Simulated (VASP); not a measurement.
# Mg3CdS2 (P4/mmm) in VASP: further runs

Mg3CdS2 is run at these levels: PBE; tasks: single point, relaxation of cell and atoms.

Program: VASP 6.6.1. These are calculated values, not measurements. Logs are shortened: lines on timing, memory, paths and dates and some standing lists are left out, and cuts for length are marked.

## (1) The cell of the first run

Symmetry: P4/mmm, No. 123, tetragonal system. The conventional cell has a = 3.346 Å, b = 3.346 Å, c = 10.025 Å, α = 90.00°, β = 90.00°, γ = 90.00°. Within 3.6 Å of Mg (site symmetry 4mm) lie 4 S at 2.75 Å and 5 Mg at 3.04 to 3.35 Å and 4 Cd at 3.08 Å. Within 3.8 Å of Mg (site symmetry 4/mmm) lie 8 S at 2.88 Å and 6 Mg at 3.04 to 3.35 Å. Within 4.1 Å of Cd (site symmetry 4/mmm) lie 8 Mg at 3.08 Å and 4 Cd at 3.35 Å and 2 S at 3.38 Å. S (site symmetry 4mm) has 8 Mg at 2.75 to 2.88 Å and 5 S at 3.27 to 3.35 Å and 1 Cd at 3.38 Å within 3.6 Å.

## (2) Single point, PBE

File INCAR:

```
SYSTEM = Mg3CdS2
  ALGO = Normal
  EDIFF = 1E-7
  ENCUT = 520
  GGA = PE
  ISIF = 2
  ISMEAR = 0
  LASPH = .TRUE.
  LCHARG = .FALSE.
  LREAL = .FALSE.
  LWAVE = .FALSE.
  NBANDS = 24
  NELM = 100
  PREC = Accurate
  SIGMA = 0.2
```

File KPOINTS:

```
k-points
0
G
  5 5 2
  0 0 0
```

File POSCAR:

```
Mg3CdS2
1.0
    3.3460142359      0.0000000000      0.0000000000
    0.0000000000      3.3460142359      0.0000000000
    0.0000000000      0.0000000000     10.0251704174
Mg Cd S
3 1 2
Direct
    0.0000000000      0.0000000000      0.8029300351
    0.0000000000      0.0000000000      0.1970699649
    0.0000000000      0.0000000000      0.5000000000
    0.5000000000      0.5000000000      0.0000000000
    0.5000000000      0.5000000000      0.3367694986
    0.5000000000      0.5000000000      0.6632305014
```

Potentials or basis: VASP PAW PBE potentials, release 64 (Mg, Cd, S).

On the command line:

```sh
> cat potpaw_PBE.64/Mg/POTCAR potpaw_PBE.64/Cd/POTCAR potpaw_PBE.64/S/POTCAR > POTCAR
> mpirun -np 1 vasp_std > vasp.out
```

OUTCAR:

```text
SYSTEM = Mg3CdS2
   EDIFF = 1E-7
   ENCUT = 520
   GGA = PE
   ISIF = 2
   ISMEAR = 0
   LASPH = .TRUE.
   LREAL = .FALSE.
   NELM = 100
   PREC = Accurate

 ion  position               nearest neighbor table
   1  0.000  0.000  0.803-   6 2.75   6 2.75   6 2.75   6 2.75   3 3.04   4 3.08   4 3.08   4 3.08
                             4 3.08
   2  0.000  0.000  0.197-   5 2.75   5 2.75   5 2.75   5 2.75   3 3.04   4 3.08   4 3.08   4 3.08
                             4 3.08
   3  0.000  0.000  0.500-   5 2.88   6 2.88   5 2.88   6 2.88   5 2.88   6 2.88   5 2.88   6 2.88
                             1 3.04   2 3.04
   4  0.500  0.500  0.000-   1 3.08   2 3.08   1 3.08   2 3.08   1 3.08   2 3.08   1 3.08   2 3.08

   5  0.500  0.500  0.337-   2 2.75   2 2.75   2 2.75   2 2.75   3 2.88   3 2.88   3 2.88   3 2.88

   6  0.500  0.500  0.663-   1 2.75   1 2.75   1 2.75   1 2.75   3 2.88   3 2.88   3 2.88   3 2.88

  LATTYP: Found a simple tetragonal cell.
 ALAT       =     3.3460142359
 C/A-ratio  =     2.9961529481

  Lattice vectors:

 A1 = (   3.3460142359,   0.0000000000,   0.0000000000)
 A2 = (   0.0000000000,   3.3460142359,   0.0000000000)
 A3 = (   0.0000000000,   0.0000000000,  10.0251704174)

Analysis of symmetry for initial positions (statically):
=====================================================================
 Subroutine PRICEL returns:
 Original cell was already a primitive cell.

 Routine SETGRP: Setting up the symmetry group for a
 simple tetragonal supercell.

 Subroutine GETGRP returns: Found 16 space group operations
 (whereof 16 operations were pure point group operations)
 out of a pool of 16 trial point group operations.

The static configuration has the point symmetry D_4h.

Analysis of symmetry for dynamics (positions and initial velocities):
=====================================================================
 Subroutine PRICEL returns:
 Original cell was already a primitive cell.

 Routine SETGRP: Setting up the symmetry group for a
 simple tetragonal supercell.

 Subroutine GETGRP returns: Found 16 space group operations
 (whereof 16 operations were pure point group operations)
 out of a pool of 16 trial point group operations.

The dynamic configuration has the point symmetry D_4h.

 Subroutine INISYM returns: Found 16 space group operations
 (whereof 16 operations are pure point group operations),
 and found     1 'primitive' translations

----------------------------------------------------------------------------------------

                                     Primitive cell

  volume of cell :     112.2399

  direct lattice vectors                    reciprocal lattice vectors
     3.346014236  0.000000000  0.000000000     0.298863044  0.000000000  0.000000000
     0.000000000  3.346014236  0.000000000     0.000000000  0.298863044  0.000000000
     0.000000000  0.000000000 10.025170417     0.000000000  0.000000000  0.099748928

  length of vectors
     3.346014236  3.346014236 10.025170417     0.298863044  0.298863044  0.099748928

  position of ions in fractional coordinates (direct lattice)
     0.000000000  0.000000000  0.802930035
     0.000000000  0.000000000  0.197069965
     0.000000000  0.000000000  0.500000000
     0.500000000  0.500000000  0.000000000
     0.500000000  0.500000000  0.336769499
     0.500000000  0.500000000  0.663230501

  ion indices of the primitive-cell ions
   primitive index   ion index
                 1           1
                 2           2
                 3           3
                 4           4
                 5           5
                 6           6

----------------------------------------------------------------------------------------

 KPOINTS: k-points

Automatic generation of k-mesh.
 Grid dimensions read from file:
 generate k-points for:    5    5    2

 Generating k-lattice:

  Cartesian coordinates                     Fractional coordinates (reciprocal lattice)
     0.059772609  0.000000000  0.000000000     0.200000000  0.000000000  0.000000000
[... 46 lines left out ...]
   NGX = 13   NGY = 13   NGZ = 37

 number of electron      29.9999995 magnetization

 Free energy of the ion-electron system (eV)
  ---------------------------------------------------
  ext. energy  EPLUGINS =         0.00000000
  ---------------------------------------------------
  free energy    TOTEN  =       -16.92486171 eV

  energy without entropy =      -16.89300562  energy(sigma->0) =      -16.90893366

 E-fermi :   4.8560     XC(G=0):  -9.8802

 val. band max:        4.7136014028   @ k =   0.4000   0.4000   0.5000
 cond. band min:       4.9390271994   @ k =   0.4000   0.4000   0.5000
 fundamental gap:      0.2254257967
 Fermi energy:         4.8559869850

 k-point     1 :       0.0000    0.0000    0.0000
  band No.  band energies     occupation
      1      -9.5147      2.00000
      2      -8.9728      2.00000
      3      -4.2326      2.00000
      4      -4.1480      2.00000
      5      -3.8407      2.00000
      6      -3.8407      2.00000
[... 16 lines left out ...]
     23      10.6702      0.00000
     24      12.2656      0.00000

 k-point     2 :       0.2000    0.0000    0.0000
  band No.  band energies     occupation
      1      -9.2225      2.00000
      2      -8.7029      2.00000
      3      -4.1694      2.00000
      4      -4.0199      2.00000
      5      -3.9751      2.00000
      6      -3.8300      2.00000
[... 16 lines left out ...]
     23      11.0163      0.00000
     24      11.9463      0.00000

 k-point     3 :       0.4000    0.0000    0.0000
  band No.  band energies     occupation
      1      -8.6340      2.00000
      2      -8.1688      2.00000
      3      -4.1799      2.00000
      4      -4.1224      2.00000
      5      -3.8126      2.00000
      6      -3.8121      2.00000
[... 16 lines left out ...]
     23      11.5595      0.00000
     24      11.8853      0.00000
[... 190 lines left out ...]
 k-point    11 :       0.4000    0.2000    0.5000
  band No.  band energies     occupation
      1      -8.3712      2.00000
      2      -7.9382      2.00000
      3      -4.1498      2.00000
      4      -3.9703      2.00000
      5      -3.9395      2.00000
      6      -3.9243      2.00000
[... 16 lines left out ...]
     23       9.6374      0.00000
     24      11.7677      0.00000

 k-point    12 :       0.4000    0.4000    0.5000
  band No.  band energies     occupation
      1      -7.8760      2.00000
      2      -7.4692      2.00000
      3      -4.1647      2.00000
      4      -4.1045      2.00000
      5      -4.0901      2.00000
      6      -3.8133      2.00000
[... 16 lines left out ...]
     23       9.7799      0.00000
     24      10.6157      0.00000

------------------------ aborting loop because EDIFF is reached ----------------------------------------

  FORCE on cell =-STRESS in cart. coord.  units (eV):
  Direction    XX          YY          ZZ          XY          YZ          ZX
  --------------------------------------------------------------------------------------
  -------------------------------------------------------------------------------------
  Total        0.1402140      0.1402140      0.3893346      0.0000000      0.0000000     -0.0000000
  in kB        2.0014959      2.0014959      5.5575872      0.0000000      0.0000000     -0.0000000
  external PRESSURE =       3.1868597 kB  Pullay stress =       0.0000000 kB

 VOLUME and BASIS-vectors are now :
 -----------------------------------------------------------------------------
  energy-cutoff  :      520.00
  volume of cell :      112.24
      direct lattice vectors                 reciprocal lattice vectors
     3.346014236  0.000000000  0.000000000     0.298863044  0.000000000  0.000000000
     0.000000000  3.346014236  0.000000000     0.000000000  0.298863044  0.000000000
     0.000000000  0.000000000 10.025170417     0.000000000  0.000000000  0.099748928

 POSITION                                       TOTAL-FORCE (eV/Angst)
 -----------------------------------------------------------------------------------
      0.00000      0.00000      8.04951        -0.000000      0.000000     -0.077994
      0.00000      0.00000      1.97566        -0.000000      0.000000      0.077994
      0.00000      0.00000      5.01259        -0.000000      0.000000     -0.000000
      1.67301      1.67301      0.00000        -0.000000      0.000000     -0.000000
      1.67301      1.67301      3.37617         0.000000     -0.000000      0.011247
      1.67301      1.67301      6.64900        -0.000000     -0.000000     -0.011247
 -----------------------------------------------------------------------------------
    total drift:                                0.000000      0.000000     -0.000000

  FREE ENERGIE OF THE ION-ELECTRON SYSTEM (eV)
  ---------------------------------------------------
  free  energy   TOTEN  =       -16.9248617100 eV

  energy  without entropy=      -16.8930056178  energy(sigma->0) =      -16.90893366
```

It took 24 s on 1 thread of Intel Xeon 6975P-C (Granite Rapids), shared host; peak memory 0.25 GiB.

What came out:

* Free energy: -16.9249 eV
* Pressure: 0.3 GPa
* Largest force: 0.078 eV/Å
* Band gap on the k mesh: zero (band 15 reaches 5.49 eV, above the bottom of band 16 at 4.62 eV)

Forces in eV/Å, atoms in the order of the input:
```
Mg   0.000  0.000 -0.078
Mg   0.000  0.000  0.078
Mg   0.000  0.000  0.000
Cd   0.000  0.000  0.000
S    0.000  0.000  0.011
S    0.000  0.000 -0.011
```

Stress tensor (GPa, compression positive):
```
0.20 0.00 0.00
0.00 0.20 0.00
0.00 0.00 0.56
```

Levels at points of the mesh, in eV from the Fermi level:
| k point | band 13 | band 14 | band 15 | band 16 | band 17 | band 18 |
| --- | --- | --- | --- | --- | --- | --- |
| (0.00, 0.00, 0.00) | -1.79 | -1.79 | -0.21 | 0.66 | 2.30 | 3.84 |
| (0.00, 0.00, 0.50) | -1.89 | -1.81 | -1.81 | 1.31 | 1.95 | 3.84 |

Caveat: the k points lie up to 0.38 Å⁻¹ apart.

## (3) Relaxation of cell and atoms, PBE

This run uses another cell than the first one, of 19.45 Å³/atom, 1.040 times its volume.

File INCAR:

```
PREC = Accurate
ENCUT = 600
EDIFF = 1E-6
ISMEAR = 0
SIGMA = 0.2
LREAL = False
LASPH = True
NELM = 100
ALGO = Normal
ISIF = 3
LWAVE = False
LCHARG = False
GGA = PE
IBRION = 2
NSW = 36
EDIFFG = -0.08
```

File KPOINTS:

```
regular mesh
0
Gamma
  5 5 2
```

File POSCAR:

```
Mg3CdS2
1.0
    3.3778483900      0.0000000000      0.0000000000
    0.0000000000      3.3778483900      0.0000000000
    0.0000000000      0.0000000000     10.2268930400
Mg Cd S
3 1 2
Direct
    0.0000000000      0.0000000000      0.8390681100
    0.0000000000      0.0000000000      0.1609318900
    0.0000000000      0.0000000000      0.5000000000
    0.5000000000      0.5000000000      0.0000000000
    0.5000000000      0.5000000000      0.3248246900
    0.5000000000      0.5000000000      0.6751753100
```

Potentials or basis: VASP PAW PBE potentials, release 64 (Mg, Cd, S).

On the command line:

```sh
> cat potpaw_PBE.64/Mg/POTCAR potpaw_PBE.64/Cd/POTCAR potpaw_PBE.64/S/POTCAR > POTCAR
> mpirun -np 1 vasp_std > vasp.out
```

Wall time 3 min (1 thread of Intel Xeon 6975P-C (Granite Rapids), shared host); peak memory 0.27 GiB.

The run converged. Its results:

- Free energy: -16.9406 eV
- Relaxed volume: 19.07 Å³/atom
- Relaxed cell: a = 3.313 Å, b = 3.313 Å, c = 10.423 Å, α = 90.00°, β = 90.00°, γ = 90.00°
- Space group after relaxing (to 0.05 Å): P4/mmm (No. 123)
- Energy gained by relaxing: 96.6 meV/atom
- Ionic steps: 13
- Pressure after relaxing: 0.1 GPa
- Largest force after relaxing: 0.072 eV/Å
- Band gap on the k mesh: zero (band 15 reaches 4.92 eV, above the bottom of band 16 at 4.28 eV)

Forces in eV/Å, atoms in the order of the input:
```
Mg   0.000  0.000 -0.019
Mg   0.000  0.000  0.019
Mg   0.000  0.000  0.000
Cd   0.000  0.000  0.000
S    0.000  0.000  0.072
S    0.000  0.000 -0.072
```

Stress tensor (GPa, compression positive):
```
 0.15  0.00  0.00
 0.00  0.15  0.00
 0.00  0.00 -0.08
```

Step by step:
```csv
step,energy change (eV),largest force (eV/Å),pressure (GPa),volume (Å³)
1,0.0000,1.4755,-1.27,116.69
2,-0.2364,1.1229,-0.53,114.08
3,-0.4316,0.2852,2.04,108.54
4,-0.4356,0.4876,1.48,109.43
5,-0.4366,0.4164,1.66,109.10
6,-0.4993,0.1807,-0.23,112.43
7,-0.5083,0.1137,-1.09,114.33
8,-0.5410,0.1840,-0.03,112.57
9,-0.5466,0.2175,0.75,111.40
10,-0.5609,0.1631,0.43,112.40
11,-0.5733,0.1161,0.21,113.61
12,-0.5709,0.1141,-0.26,115.97
13,-0.5797,0.0718,0.07,114.43
```

Final structure:
```xyz
6
Lattice="3.3133 0.0000 0.0000 0.0000 3.3133 0.0000 0.0000 0.0000 10.4235" Properties=species:S:1:pos:R:3 pbc="T T T"
Mg    3.3133    0.0000    8.2851
Mg    0.0000    0.0000    2.1384
Mg    0.0000    0.0000    5.2117
Cd    1.6567    1.6567    0.0000
S     1.6567    1.6567    3.5507
S     1.6567    1.6567    6.8728
```

Levels at points of the mesh, in eV from the Fermi level:
| k point | band 11 | band 12 | band 13 | band 14 | band 15 | band 16 | band 17 | band 18 | band 19 |
| --- | --- | --- | --- | --- | --- | --- | --- | --- | --- |
| (0.00, 0.00, 0.00) | -2.04 | -2.04 | -1.71 | -1.71 | -0.64 | 0.70 | 2.42 | 3.89 | 3.93 |
| (0.00, 0.00, 0.50) | -2.18 | -2.04 | -2.04 | -1.71 | -1.71 | 1.39 | 2.08 | 3.93 | 4.94 |

Caveat: the k points lie up to 0.38 Å⁻¹ apart in the final cell; the relaxation stopped at a loose force limit of 0.08 eV/Å, so its end isn't a converged minimum.

## (4) Relaxation of cell and atoms, PBE

This run uses another cell than the first one, of 19.45 Å³/atom, 1.040 times its volume.

File INCAR:

```
PREC = Accurate
ENCUT = 600
EDIFF = 1E-7
ISMEAR = 0
SIGMA = 0.2
LREAL = False
LASPH = True
NELM = 120
ALGO = Normal
ISIF = 3
LWAVE = False
LCHARG = False
GGA = PE
IBRION = 2
NSW = 36
EDIFFG = -0.08
GGA_COMPAT = False
NELMIN = 4
```

KPOINTS is that of step 3.

POSCAR is that of step 3.

Potentials or basis: VASP PAW PBE potentials, release 64 (Mg_sv, Cd_sv_GW, S).

On the command line:

```sh
> cat potpaw_PBE.64/Mg_sv/POTCAR potpaw_PBE.64/Cd_sv_GW/POTCAR potpaw_PBE.64/S/POTCAR > POTCAR
> mpirun -np 1 vasp_std > vasp.out
```

Run time: 7 min. Hardware: 1 thread of Intel Xeon 6975P-C (Granite Rapids), shared host; peak memory 0.3 GiB.

The run converged. Its results:

```
Free energy                            : -17.0620 eV
Relaxed volume                         : 18.99 Å³/atom
Relaxed cell                           : a = 3.308 Å, b = 3.308 Å, c = 10.409 Å, α = 90.00°, β = 90.00°, γ = 90.00°
Space group after relaxing (to 0.05 Å) : P4/mmm (No. 123)
Energy gained by relaxing              : 95.2 meV/atom
Ionic steps                            : 15
Pressure after relaxing                : 0.2 GPa
Largest force after relaxing           : 0.024 eV/Å
Band gap on the k mesh                 : zero (band 31 reaches 5.48 eV, above the bottom of band 32 at 4.85 eV)
```

Forces in eV/Å, atoms in the order of the input:
```
Mg   0.000  0.000 -0.011
Mg   0.000  0.000  0.011
Mg   0.000  0.000  0.000
Cd   0.000  0.000  0.000
S    0.000  0.000 -0.024
S    0.000  0.000  0.024
```

Stress tensor (GPa, compression positive):
```
0.13 0.00 0.00
0.00 0.13 0.00
0.00 0.00 0.25
```

Step by step:
```
step  energy change (eV)  largest force (eV/Å)  pressure (GPa)  volume (Å³)
   1              0.0000                1.4741           -1.42       116.69
   2             -0.2371                1.1182           -0.50       113.78
   3             -0.4272                0.3475            2.24       107.96
   4             -0.4294                0.4899            1.81       108.64
   5             -0.4297                0.4373            1.97       108.38
   6             -0.4962                0.1525           -0.24       112.18
   7             -0.5010                0.1030           -0.92       113.59
   8             -0.5324                0.1724           -0.14       112.41
   9             -0.5400                0.2255            0.80       111.12
  10             -0.5409                0.2135            0.55       111.45
  11             -0.5532                0.1523            0.11       112.51
  12             -0.5620                0.0858           -0.37       114.03
  13             -0.5607                0.0735           -1.23       117.04
  14             -0.5655                0.0742           -0.66       115.03
  15             -0.5715                0.0241            0.17       113.93
```

Final structure:
```
Mg Cd S
1.0
     3.30846    0.00000    0.00000
     0.00000    3.30846    0.00000
     0.00000    0.00000   10.40886
Mg Cd S
3 1 2
Cartesian
  0.0000 0.0000 8.2785
  0.0000 0.0000 2.1304
  3.3085 0.0000 5.2044
  1.6542 1.6542 10.4089
  1.6542 1.6542 3.5671
  1.6542 1.6542 6.8418
```

Levels at points of the mesh, in eV from the Fermi level:
| k point | band 29 | band 30 | band 31 | band 32 | band 33 | band 34 |
| --- | --- | --- | --- | --- | --- | --- |
| (0.00, 0.00, 0.00) | -1.69 | -1.69 | -0.65 | 0.76 | 2.45 | 3.87 |
| (0.00, 0.00, 0.50) | -2.04 | -1.69 | -1.69 | 1.41 | 2.12 | 3.90 |

Caveat: the k points lie up to 0.38 Å⁻¹ apart in the final cell; the cutoff is under 1.25 times the usual one of these potentials, so pressure, stress and relaxed cells hold a basis-set (Pulay) error; the relaxation stopped at a loose force limit of 0.08 eV/Å, so its end isn't a converged minimum.

## (5) The runs side by side

| task | potentials or basis | cell | cutoff (eV) | second run | gap on the mesh (eV) | pressure (GPa) | relaxed volume (Å³/atom) | largest force (eV/Å) |
| --- | --- | --- | --- | --- | --- | --- | --- | --- |
| single point | VASP PAW PBE potentials, release 64 (Mg, Cd, S) | a = 3.346, b = 3.346, c = 10.025 Å, 6 atoms | 520 | - | none | 0.3 | - | 0.08 |
| relaxation of cell and atoms | VASP PAW PBE potentials, release 64 (Mg, Cd, S) | relaxed from a = 3.378, b = 3.378, c = 10.227 Å, 6 atoms | 600 | - | none | 0.1 | 19.07 | 0.07 |
| relaxation of cell and atoms | VASP PAW PBE potentials, release 64 (Mg_sv, Cd_sv_GW, S) | relaxed from a = 3.378, b = 3.378, c = 10.227 Å, 6 atoms | 600 | valence_matched | none | 0.2 | 18.99 | 0.02 |

Alike in all rows: level PBE; no spin polarisation; k mesh 5 × 5 × 2; smearing gaussian 0.2 eV.

Caveats: all runs use coarse meshes; the relaxation stopped at a loose force limit of 0.08 eV/Å, so its end isn't a converged minimum (some runs); the cutoff is under 1.25 times the usual one of these potentials, so pressure, stress and relaxed cells hold a basis-set (Pulay) error (some runs).

Absolute energies hang on the potentials; compare differences alone.

The «fundamental gap» in VASP's log is the distance between the sampled levels on either side of the Fermi energy, which even a metal has on a finite mesh.

Checking the settings:

There is a fault in the input of one of the VASP runs behind these results (Mg3CdS2, PBE, 5×5×2 mesh, Mg_sv Cd_sv_GW). ENCUT = 600 eV leaves little margin over the default cutoff (ENMAX) of the Mg_sv potential. An incomplete basis shows most in the stress, where it acts as a false pressure (Pulay stress), and so also in a relaxed cell. The usual choice for stresses is about 1.3 times the largest ENMAX.

The run was repeated with this line in the INCAR, and nothing else changed:

```
ENCUT = 650
```

|  | first run | second run |
| --- | --- | --- |
| relaxed volume per atom (Å³) | 18.99 | 19.05 |
| relaxed length of the first cell vector (Å) | 3.308 | 3.309 |
| relaxed length of the third cell vector (Å) | 10.409 | 10.440 |

Here the values hardly move, which could only be known by checking.

Both runs used VASP 6.6.1, the later one in a build with local bug fixes that don't change this comparison. The second took 12 min on one core of an Intel Xeon 6975P-C, on a shared host.
